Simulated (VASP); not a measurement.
# Sn3As (Fm-3m) in VASP: a series of runs

The runs below take Sn3As through single point, relaxation of cell and atoms, with PBE.

Everything below comes from runs of VASP 6.6.1. Logs are shortened: lines on timing, memory, paths and dates and some standing lists are left out, and cuts for length are marked.

### 1 The cell of the first run

Symmetry: Fm-3m, No. 225, cubic system. The conventional cell has a = 7.333 Å, b = 7.333 Å, c = 7.333 Å, α = 90.00°, β = 90.00°, γ = 90.00°. Within 4.2 Å of Sn (site symmetry -43m) lie 4 As at 3.18 Å and 10 Sn at 3.18 to 3.67 Å. Sn (site symmetry m-3m) has 8 Sn at 3.18 Å and 6 As at 3.67 Å within 4.2 Å. Within 4.2 Å of As (site symmetry m-3m) lie 14 Sn at 3.18 to 3.67 Å.

### 2 Single point, PBE

INCAR

```
PREC = Accurate ; ENCUT = 520
EDIFF = 1E-7 ; ISMEAR = 0
SIGMA = 0.1 ; LREAL = False
LASPH = True ; NELM = 80
ALGO = Normal ; ISIF = 2
LWAVE = False ; LCHARG = True
GGA = PE ; LELF = True
LVHAR = True ; NBANDS = 32
```

KPOINTS

```
Automatic mesh
0
Gamma
  4 4 4
```

POSCAR

```
Sn3As
1.0
    0.0000000000      3.6665958426      3.6665958426
    3.6665958426      0.0000000000      3.6665958426
    3.6665958426      3.6665958426      0.0000000000
Sn As
3 1
Direct
    0.7500000000      0.7500000000      0.7500000000
    0.5000000000      0.5000000000      0.5000000000
    0.2500000000      0.2500000000      0.2500000000
    0.0000000000      0.0000000000      0.0000000000
```

Potentials or basis: VASP PAW PBE potentials, release 64 (Sn_d, As).

Launch:

```console
$ cat potpaw_PBE.64/Sn_d/POTCAR potpaw_PBE.64/As/POTCAR > POTCAR
$ mpirun -np 1 vasp_std > vasp.out
```

OUTCAR:

```text
PREC = Accurate
   ENCUT = 520
   EDIFF = 1E-7
   ISMEAR = 0
   LREAL = False
   LASPH = True
   NELM = 80
   ISIF = 2
   GGA = PE

 ion  position               nearest neighbor table
   1  0.750  0.750  0.750-   2 3.18   2 3.18   2 3.18   2 3.18   4 3.18   4 3.18   4 3.18   4 3.18
                             3 3.67   3 3.67   3 3.67   3 3.67   3 3.67   3 3.67
   2  0.500  0.500  0.500-   3 3.18   3 3.18   3 3.18   1 3.18   3 3.18   1 3.18   1 3.18   1 3.18

   3  0.250  0.250  0.250-   4 3.18   4 3.18   4 3.18   2 3.18   4 3.18   2 3.18   2 3.18   2 3.18
                             1 3.67   1 3.67   1 3.67   1 3.67   1 3.67   1 3.67
   4  0.000  0.000  0.000-   1 3.18   1 3.18   1 3.18   1 3.18   3 3.18   3 3.18   3 3.18   3 3.18

  LATTYP: Found a face centered cubic cell.
 ALAT       =     7.3331916852

  Lattice vectors:

 A1 = (   0.0000000000,   3.6665958426,   3.6665958426)
 A2 = (   3.6665958426,   0.0000000000,   3.6665958426)
 A3 = (   3.6665958426,   3.6665958426,   0.0000000000)

Analysis of symmetry for initial positions (statically):
=====================================================================
 Subroutine PRICEL returns:
 Original cell was already a primitive cell.

 Routine SETGRP: Setting up the symmetry group for a
 face centered cubic supercell.

 Subroutine GETGRP returns: Found 48 space group operations
 (whereof 48 operations were pure point group operations)
 out of a pool of 48 trial point group operations.

The static configuration has the point symmetry O_h .

Analysis of symmetry for dynamics (positions and initial velocities):
=====================================================================
 Subroutine PRICEL returns:
 Original cell was already a primitive cell.

 Routine SETGRP: Setting up the symmetry group for a
 face centered cubic supercell.

 Subroutine GETGRP returns: Found 48 space group operations
 (whereof 48 operations were pure point group operations)
 out of a pool of 48 trial point group operations.

The dynamic configuration has the point symmetry O_h .

 Subroutine INISYM returns: Found 48 space group operations
 (whereof 48 operations are pure point group operations),
 and found     1 'primitive' translations

----------------------------------------------------------------------------------------

                                     Primitive cell

  volume of cell :      98.5869

  direct lattice vectors                    reciprocal lattice vectors
     0.000000000  3.666595843  3.666595843    -0.136366270  0.136366270  0.136366270
     3.666595843  0.000000000  3.666595843     0.136366270 -0.136366270  0.136366270
     3.666595843  3.666595843  0.000000000     0.136366270  0.136366270 -0.136366270

  length of vectors
     5.185349568  5.185349568  5.185349568     0.236193309  0.236193309  0.236193309

  position of ions in fractional coordinates (direct lattice)
     0.750000000  0.750000000  0.750000000
     0.500000000  0.500000000  0.500000000
     0.250000000  0.250000000  0.250000000
     0.000000000  0.000000000  0.000000000

  ion indices of the primitive-cell ions
   primitive index   ion index
                 1           1
                 2           2
                 3           3
                 4           4

----------------------------------------------------------------------------------------

 KPOINTS: Automatic mesh

Automatic generation of k-mesh.
 Grid dimensions read from file:
 generate k-points for:    4    4    4

 Generating k-lattice:

  Cartesian coordinates                     Fractional coordinates (reciprocal lattice)
    -0.034091568  0.034091568  0.034091568     0.250000000  0.000000000  0.000000000
     0.034091568 -0.034091568  0.034091568     0.000000000  0.250000000  0.000000000
     0.034091568  0.034091568 -0.034091568     0.000000000  0.000000000  0.250000000

  Length of vectors
     0.059048327  0.059048327  0.059048327

  Shift w.r.t. Gamma in fractional coordinates (k-lattice)
     0.000000000  0.000000000  0.000000000

 Subroutine IBZKPT returns following result:
 ===========================================

 Found      8 irreducible k-points:

 Following reciprocal coordinates:
            Coordinates               Weight
  0.000000  0.000000  0.000000      1.000000
  0.250000  0.000000  0.000000      8.000000
  0.500000  0.000000  0.000000      4.000000
  0.250000  0.250000  0.000000      6.000000
  0.500000  0.250000  0.000000     24.000000
 -0.250000  0.250000  0.000000     12.000000
  0.500000  0.500000  0.000000      3.000000
 -0.250000  0.500000  0.250000      6.000000
   k-points           NKPTS =      8   k-points in BZ     NKDIM =      8   number of bands    NBANDS=     32
   number of dos      NEDOS =    301   number of ions     NIONS =      4
   total plane-waves  NPLWV =  64000
   dimension x,y,z NGX =    40 NGY =   40 NGZ =   40
   dimension x,y,z NGXF=    80 NGYF=   80 NGZF=   80
   ions per type =               3   1
   NGX,Y,Z   is equivalent  to a cutoff of  12.82, 12.82, 12.82 a.u.
   NGXF,Y,Z  is equivalent  to a cutoff of  25.65, 25.65, 25.65 a.u.
 SYSTEM =  unknown system
   PREC   = accura    normal or accurate (medium, high low for compatibility)
   ISTART =      0    job   : 0-new  1-cont  2-samecut
   ICHARG =      2    charge: 1-file 2-atom 10-const
   ISPIN  =      1    spin polarized calculation?
   LNONCOLLINEAR =      F non collinear calculations
   LSORBIT =      F    spin-orbit coupling
   LASPH  =      T    aspherical Exc in radial PAW
   ENCUT  =  520.0 eV  38.22 Ry    6.18 a.u.   9.64  9.64  9.64*2*pi/ulx,y,z
   NELM   =     80;   NELMIN=  2; NELMDL= -5     # of ELM steps
   EDIFF  = 0.1E-06   stopping-criterion for ELM
   LREAL  =      F    real-space projection
   EDIFFG = 0.1E-05   stopping-criterion for IOM
   NSW    =      0    number of steps for IOM
   IBRION =     -1    ionic relax: 0-MD 1-quasi-New 2-CG
   NFREE  =      0    steps in history (QN), initial steepest desc. (CG)
   ISIF   =      2    stress and relaxation
   ISYM   =      2    0-nonsym 1-usesym 2-fastsym
   POTIM  = 0.5000    time-step for ionic-motion
   TEBEG  =    0.0;   TEEND  =   0.0 temperature during run
   PSTRESS=    0.0 pullay stress
   NELECT =      47.0000    total number of electrons
   NUPDOWN=      -1.0000    fix difference up-down
   EMIN   =  10.00;   EMAX   =-10.00  energy-range for DOS
   EFERMI =   0.00;   METHOD = LEGACY
   ISMEAR =     0;   SIGMA  =   0.10  broadening in eV -4-tet -1-fermi 0-gaus
   EFERMI_NEDOS =   21; number of points for ismear=-14 and -15
   IALGO  =     38    algorithm
   IMIX   =      4    mixing-type and parameters
     AMIX     =   0.40;   BMIX     =  1.00
     AMIX_MAG =   1.60;   BMIX_MAG =  1.00
  volume/ion in A,a.u.               =      24.65       166.32
  Fermi-wavevector in a.u.,A,eV,Ry     =   1.278894  2.416758 22.253265  1.635569
  Thomas-Fermi vector in A             =   2.411410
   LORBIT       =      0    0 simple, 1 ext, 2 COOP (PROOUT), +10 PAW based schemes
   GGA     = PE    functional components
   LHFCALC =     F    Hartree Fock is set to
   AEXX    =    0.0000 exact exchange contribution
   IVDW    =     0    specifies the selected vdW correction
   LEPSILON=     F    determine dielectric tensor
   LRPA    =     F    only Hartree local field effects (RPA)
 non-spin polarized calculation
 Gauss-broadening in eV      SIGMA  =   0.10
  energy-cutoff  :      520.00
  volume of cell :       98.59
 maximum number of plane-waves:      2685
 NGX is ok and might be reduce to    40
   NGX = 19   NGY = 19   NGZ = 19

 number of electron      46.9999984 magnetization

 Free energy of the ion-electron system (eV)
  ---------------------------------------------------
  ext. energy  EPLUGINS =         0.00000000
  ---------------------------------------------------
  free energy    TOTEN  =       -15.54603745 eV

  energy without entropy =      -15.53238660  energy(sigma->0) =      -15.53921202

 E-fermi :   8.1453     XC(G=0): -10.5469

 val. band max:        8.0880882709   @ k =   0.5000   0.0000   0.0000
 cond. band min:       8.1954882063   @ k =   0.2500   0.0000   0.0000
 fundamental gap:      0.1073999354
 Fermi energy:         8.1452762120

 k-point     1 :       0.0000    0.0000    0.0000
  band No.  band energies     occupation
      1     -13.7089      2.00000
      2     -13.7089      2.00000
      3     -13.7089      2.00000
      4     -13.7030      2.00000
      5     -13.7030      2.00000
      6     -13.6096      2.00000
[... 24 lines left out ...]
     31      15.5055      0.00000
     32      15.5055      0.00000

 k-point     2 :       0.2500    0.0000    0.0000
  band No.  band energies     occupation
      1     -13.7227      2.00000
      2     -13.7227      2.00000
      3     -13.7128      2.00000
      4     -13.6829      2.00000
      5     -13.6829      2.00000
      6     -13.5974      2.00000
[... 24 lines left out ...]
     31      13.5705      0.00000
     32      14.3170      0.00000

 k-point     3 :       0.5000    0.0000    0.0000
  band No.  band energies     occupation
      1     -13.7347      2.00000
      2     -13.7347      2.00000
      3     -13.7024      2.00000
      4     -13.6545      2.00000
      5     -13.6545      2.00000
      6     -13.5874      2.00000
[... 24 lines left out ...]
     31      14.0816      0.00000
     32      17.4045      0.00000

 k-point     4 :       0.2500    0.2500    0.0000
  band No.  band energies     occupation
      1     -13.7316      2.00000
      2     -13.7316      2.00000
      3     -13.6940      2.00000
      4     -13.6818      2.00000
      5     -13.6798      2.00000
      6     -13.6085      2.00000
[... 24 lines left out ...]
     31      13.4339      0.00000
     32      13.4339      0.00000

 k-point     5 :       0.5000    0.2500    0.0000
  band No.  band energies     occupation
      1     -13.7386      2.00000
      2     -13.7308      2.00000
      3     -13.7037      2.00000
      4     -13.6648      2.00000
      5     -13.6503      2.00000
      6     -13.5966      2.00000
[... 24 lines left out ...]
     31      13.7187      0.00000
     32      14.9072      0.00000

 k-point     6 :      -0.2500    0.2500    0.0000
  band No.  band energies     occupation
      1     -13.7300      2.00000
      2     -13.7298      2.00000
      3     -13.7126      2.00000
      4     -13.6648      2.00000
      5     -13.6607      2.00000
      6     -13.5936      2.00000
[... 24 lines left out ...]
     31      14.1958      0.00000
     32      15.5277      0.00000

 k-point     7 :       0.5000    0.5000    0.0000
  band No.  band energies     occupation
      1     -13.7424      2.00000
      2     -13.7424      2.00000
      3     -13.6834      2.00000
      4     -13.6767      2.00000
      5     -13.6253      2.00000
      6     -13.6248      2.00000
[... 24 lines left out ...]
     31      13.5233      0.00000
     32      14.0137      0.00000

 k-point     8 :      -0.2500    0.5000    0.2500
  band No.  band energies     occupation
      1     -13.7390      2.00000
      2     -13.7186      2.00000
      3     -13.7186      2.00000
      4     -13.6628      2.00000
      5     -13.6426      2.00000
      6     -13.6017      2.00000
[... 24 lines left out ...]
     31      12.7143      0.00000
     32      16.1574      0.00000

------------------------ aborting loop because EDIFF is reached ----------------------------------------

  FORCE on cell =-STRESS in cart. coord.  units (eV):
  Direction    XX          YY          ZZ          XY          YZ          ZX
  --------------------------------------------------------------------------------------
  -------------------------------------------------------------------------------------
  Total        0.0412123      0.0412123      0.0412123      0.0000000      0.0000000     -0.0000000
  in kB        0.6697579      0.6697579      0.6697579      0.0000000      0.0000000     -0.0000000
  external PRESSURE =       0.6697579 kB  Pullay stress =       0.0000000 kB

 VOLUME and BASIS-vectors are now :
 -----------------------------------------------------------------------------
  energy-cutoff  :      520.00
  volume of cell :       98.59
      direct lattice vectors                 reciprocal lattice vectors
     0.000000000  3.666595843  3.666595843    -0.136366270  0.136366270  0.136366270
     3.666595843  0.000000000  3.666595843     0.136366270 -0.136366270  0.136366270
     3.666595843  3.666595843  0.000000000     0.136366270  0.136366270 -0.136366270

 POSITION                                       TOTAL-FORCE (eV/Angst)
 -----------------------------------------------------------------------------------
      5.49989      5.49989      5.49989         0.000000      0.000000      0.000000
      3.66660      3.66660      3.66660        -0.000000     -0.000000     -0.000000
      1.83330      1.83330      1.83330        -0.000000     -0.000000     -0.000000
      0.00000      0.00000      0.00000        -0.000000     -0.000000     -0.000000
 -----------------------------------------------------------------------------------
    total drift:                               -0.000000     -0.000000      0.000000

  FREE ENERGIE OF THE ION-ELECTRON SYSTEM (eV)
  ---------------------------------------------------
  free  energy   TOTEN  =       -15.5460374529 eV

  energy  without entropy=      -15.5323865969  energy(sigma->0) =      -15.53921202
```

Wall time 25 s (1 thread of Oxide Virtual Turin-like, shared host); peak memory 0.2 GiB.

Results:

* Free energy: -15.5460 eV
* Pressure: 0.1 GPa

Caveat: the k points lie up to 0.37 Å⁻¹ apart; spin-orbit coupling is left out, which moves the levels of the heavy elements.

### 3 Single point, PBE

This run uses another cell than the first one, of 30.78 Å³/atom, 1.249 times its volume.

INCAR

```
PREC = Accurate
ENCUT = 520
EDIFF = 1E-7
ISMEAR = 0
SIGMA = 0.1
LREAL = F
LASPH = T
NELM = 80
ALGO = Fast
ISIF = 2
LWAVE = F
LCHARG = T
GGA = PE
LELF = T
LVHAR = T
NBANDS = 32
```

KPOINTS

```
regular mesh
0
Gamma
  4 4 4
```

POSCAR

```
Sn3As
1.0
    0.0000000000      3.9484394600      3.9484394600
    3.9484394600      0.0000000000      3.9484394600
    3.9484394600      3.9484394600      0.0000000000
Sn As
3 1
Direct
    0.7500000000      0.7500000000      0.7500000000
    0.5000000000      0.5000000000      0.5000000000
    0.2500000000      0.2500000000      0.2500000000
    0.0000000000      0.0000000000      0.0000000000
```

Potentials or basis: VASP PAW PBE potentials, release 64 (Sn_d, As).

Launch:

```console
$ cat potpaw_PBE.64/Sn_d/POTCAR potpaw_PBE.64/As/POTCAR > POTCAR
$ mpirun -np 1 vasp_std > vasp.out
```

Wall time 44 s (1 thread of Oxide Virtual Turin-like, shared host); peak memory 0.22 GiB.

Results (log left out):

```yaml
Free_energy: -14.8614 eV
Pressure: -7.1 GPa
```

Levels at points of the mesh, in eV from the Fermi level:
```
           k point  band 21  band 22  band 23  band 24  band 25  band 26  band 27  band 28
(0.00, 0.00, 0.00)    -1.88    -1.88    -1.18    -1.18    -1.18    -0.61    -0.61    -0.61
(0.50, 0.00, 0.00)    -2.45    -1.97    -1.97    -0.41    -0.06     2.06     2.06     2.98
(0.50, 0.50, 0.00)    -3.98     0.25     0.58     0.90     0.90     2.17     2.17     2.35
```

Caveat: spin-orbit coupling is left out, which moves the levels of the heavy elements.

### 4 Relaxation of cell and atoms, PBE

This run uses another cell than the first one, of 30.78 Å³/atom, 1.249 times its volume.

INCAR

```
SYSTEM = Sn3As
PREC = Accurate
ENCUT = 600
EDIFF = 1E-6
ISMEAR = 0
SIGMA = 0.1
LREAL = .False.
LASPH = .True.
NELM = 60
ALGO = Normal
ISIF = 3
LWAVE = .False.
LCHARG = .False.
GGA = PE
IBRION = 2
NSW = 90
EDIFFG = -0.04
```

KPOINTS

```
Automatic mesh
0
Gamma
  4 4 4
  0 0 0
```

POSCAR is that of step 3.

Launch:

```console
$ cat potpaw_PBE.64/Sn_d/POTCAR potpaw_PBE.64/As/POTCAR > POTCAR
$ mpirun -np 1 vasp_std > vasp.out
```

Run time: 86 s. Hardware: 1 thread of Oxide Virtual Turin-like, shared host; peak memory 0.3 GiB.

Results (log left out):

- Free energy: -15.5470 eV
- Relaxed volume: 24.73 Å³/atom
- Relaxed cell: a = 5.191 Å, b = 5.191 Å, c = 5.191 Å, α = 60.00°, β = 60.00°, γ = 60.00°
- Space group after relaxing (to 0.05 Å): Fm-3m (No. 225)
- Energy gained by relaxing: 171.4 meV/atom
- Ionic steps: 3
- Pressure after relaxing: -0.1 GPa

The path:
| step | energy change (eV) | largest force (eV/Å) | pressure (GPa) | volume (Å³) |
| --- | --- | --- | --- | --- |
| 1 | 0.0000 | 0.0000 | -7.05 | 123.11 |
| 2 | -0.6804 | 0.0000 | -0.94 | 100.52 |
| 3 | -0.6855 | 0.0000 | -0.08 | 98.94 |

Final structure:
```yaml
crystal:
  lattice:
    - [0.00000, 3.67093, 3.67093]
    - [3.67093, 0.00000, 3.67093]
    - [3.67093, 3.67093, 0.00000]
  atoms:
    - { symbol: Sn, position: [0.75000, 0.75000, 0.75000] }
    - { symbol: Sn, position: [0.50000, 0.50000, 0.50000] }
    - { symbol: Sn, position: [0.25000, 0.25000, 0.25000] }
    - { symbol: As, position: [0.00000, 0.00000, 0.00000] }
```

Levels at points of the mesh, in eV from the Fermi level:
```csv
k point,band 22,band 23,band 24,band 25,band 26,band 27
"(0.00, 0.00, 0.00)",-2.52,-1.70,-1.70,-1.70,-0.87,-0.87
"(0.50, 0.00, 0.00)",-2.63,-2.63,-0.07,0.40,2.42,2.42
"(0.50, 0.50, 0.00)",0.78,1.11,1.11,1.28,2.59,2.59
```

Caveat: the volume moved by over 15 % at a fixed basis, so the end points are rough; the bands computed are all filled at some k points, so no gap is given; spin-orbit coupling is left out, which moves the levels of the heavy elements.

### 5 Summary

```tsv
task	cell	cutoff (eV)	gap on the mesh (eV)	pressure (GPa)
single point	a = 5.185 Å, angles 60.0°, 4 atoms	520	none	0.1
single point	a = 5.584 Å, angles 60.0°, 4 atoms	520	none	-7.1
relaxation of cell and atoms	relaxed from a = 5.584 Å, angles 60.0°, 4 atoms	600	-	-0.1
```

Alike in all rows: level PBE; potentials or basis VASP PAW PBE potentials, release 64 (Sn_d, As); no spin polarisation; k mesh 4 × 4 × 4; smearing gaussian 0.1 eV.

Caveats: some runs use coarse meshes; spin-orbit coupling is left out, which moves the levels of the heavy elements; the volume moved by over 15 % at a fixed basis, so the end points are rough (some runs); the bands computed are all filled at some k points, so no gap is given (some runs).

Total energies depend on the potentials used, so only differences within one code and one set of settings carry meaning.

A closer look at the VASP input:

The output of one of the VASP runs behind these results (Sn3As, PBE, 4×4×4 mesh) holds a warning:

```
Your highest band is occupied at some k-points! Unless you are
performing a calculation for an insulator or semiconductor, without
unoccupied bands, you have included TOO FEW BANDS!! Please increase
the parameter NBANDS in file INCAR to ensure that the highest band
is unoccupied at all k-points. It is always recommended to include
a few unoccupied bands to accelerate the convergence of
molecular-dynamics runs (even for insulators or semiconductors),
since the presence of unoccupied bands improves wavefunction
prediction and helps to suppress 'band-crossings'.
```

With 28 bands the highest one wasn't always empty. A run without an empty band can't tell whether further states should be occupied, and if they should, its results are off.

The run was repeated with this line in the INCAR, all else as before:

```
NBANDS = 40
```

The warning no longer appears.

|  | first run | second run |
| --- | --- | --- |
| energy per atom, σ → 0 (eV) | -3.8851 | -3.8851 |
| relaxed volume per atom (Å³) | 24.73 | 24.74 |
| relaxed length of the first cell vector (Å) | 5.191 | 5.192 |

Here the values hardly move, which could only be known by checking.

Both runs used VASP 6.6.1, the later one in a build with local bug fixes. The second took 110 s on one core of an Intel Xeon 6975P-C, on a shared host.
